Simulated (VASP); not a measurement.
MgSiN:

```
CELL_PARAMETERS angstrom
3.37332 0.00000 0.00000
0.00000 3.37332 0.00000
0.00000 0.00000 3.43587
ATOMIC_POSITIONS crystal
Mg 0.50000 0.50000 0.50000
Si 0.50000 0.50000 0.00000
N 0.00000 0.00000 0.00000
```

| Quantity | Value |
| --- | --- |
| Program | VASP 6.6.1 |
| Task | relaxation of cell and atoms |
| Functional | PBE |
| Potentials or basis | VASP PAW PBE potentials, release 64 (Mg_sv, Si, N) |
| Cutoff | 600 eV |
| k mesh | 6 × 6 × 6 |
| Occupations | gaussian, width 0.1 eV |
| Spin | no spin polarisation |

At the start: pressure 76.9 GPa; volume 13.03 Å³/atom.

Q: How do energy, volume and symmetry change on relaxing?

A: Over 13 steps the energy falls by 3681.0 meV/atom and the volume is 12.41 Å³/atom (-4.8 %); space group P4/mmm (No. 123, to 0.05 Å).

Step by step:
| step | energy change (eV) | largest force (eV/Å) | pressure (GPa) | volume (Å³) |
| --- | --- | --- | --- | --- |
| 1 | 0.0000 | 0.0000 | 76.86 | 39.10 |
| 2 | 15.9155 | 0.0000 | -151.84 | 66.80 |
| 3 | -8.1858 | 0.0000 | -45.81 | 54.72 |
| 4 | -9.8932 | 0.0000 | -20.33 | 50.59 |
| 5 | -9.9448 | 0.0000 | -14.80 | 49.71 |
| 6 | -9.9412 | 0.0000 | -13.57 | 49.51 |
| 7 | -10.7730 | 0.0000 | -4.09 | 41.41 |
| 8 | -10.9414 | 0.0000 | 3.97 | 37.94 |
| 9 | -10.4527 | 0.0000 | 38.81 | 31.46 |
| 10 | -10.9558 | 0.0000 | 6.37 | 37.17 |
| 11 | -10.7954 | 0.0000 | -9.54 | 37.22 |
| 12 | -11.0430 | 0.0000 | -0.29 | 37.23 |
| 13 | -11.0431 | 0.0000 | -0.09 | 37.23 |

Final structure:
```xyz
3
Lattice="2.7919 0.0000 0.0000 0.0000 2.7919 0.0000 0.0000 0.0000 4.7761" Properties=species:S:1:pos:R:3 pbc="T T T"
Mg    1.3960    1.3960    2.3881
Si    1.3960    1.3960    0.0000
N     0.0000    0.0000    0.0000
```

Caveat: the cutoff is under 1.25 times the usual one of these potentials, so pressure, stress and relaxed cells hold a basis-set (Pulay) error.

Refining the calculation:

A setting needs another look in the VASP run above. ENCUT = 600 eV leaves little margin over the default cutoff (ENMAX) of the Mg_sv potential. An incomplete basis shows most in the stress, where it acts as a false pressure (Pulay stress), and so also in a relaxed cell. The usual choice for stresses is about 1.3 times the largest ENMAX.

The run was repeated with this line in the INCAR, all else as before:

```
ENCUT = 650
```

|  | first run | second run |
| --- | --- | --- |
| relaxed volume per atom (Å³) | 12.41 | 12.67 |
| relaxed length of the first cell vector (Å) | 2.792 | 2.787 |
| relaxed length of the third cell vector (Å) | 4.776 | 4.892 |

With the change the relaxed volume per atom grows by 0.26 Å³ (2.1 %). As far as this setting goes, the second run's values are the better ones. But the second run ends far from its input cell, whose plane waves it kept, so it should be relaxed again from there. The other settings and the input cell are as before, and weren't tested.

Both runs used VASP 6.6.1, the later one in a build with local bug fixes that don't change this comparison. The second took 295 s on one core of an Intel Xeon Platinum 8375C, on a shared host.

The run was launched with:

```sh
cat potpaw_PBE.64/Mg_sv/POTCAR potpaw_PBE.64/Si/POTCAR potpaw_PBE.64/N/POTCAR > POTCAR
mpirun -np 1 vasp_std > vasp.out
```
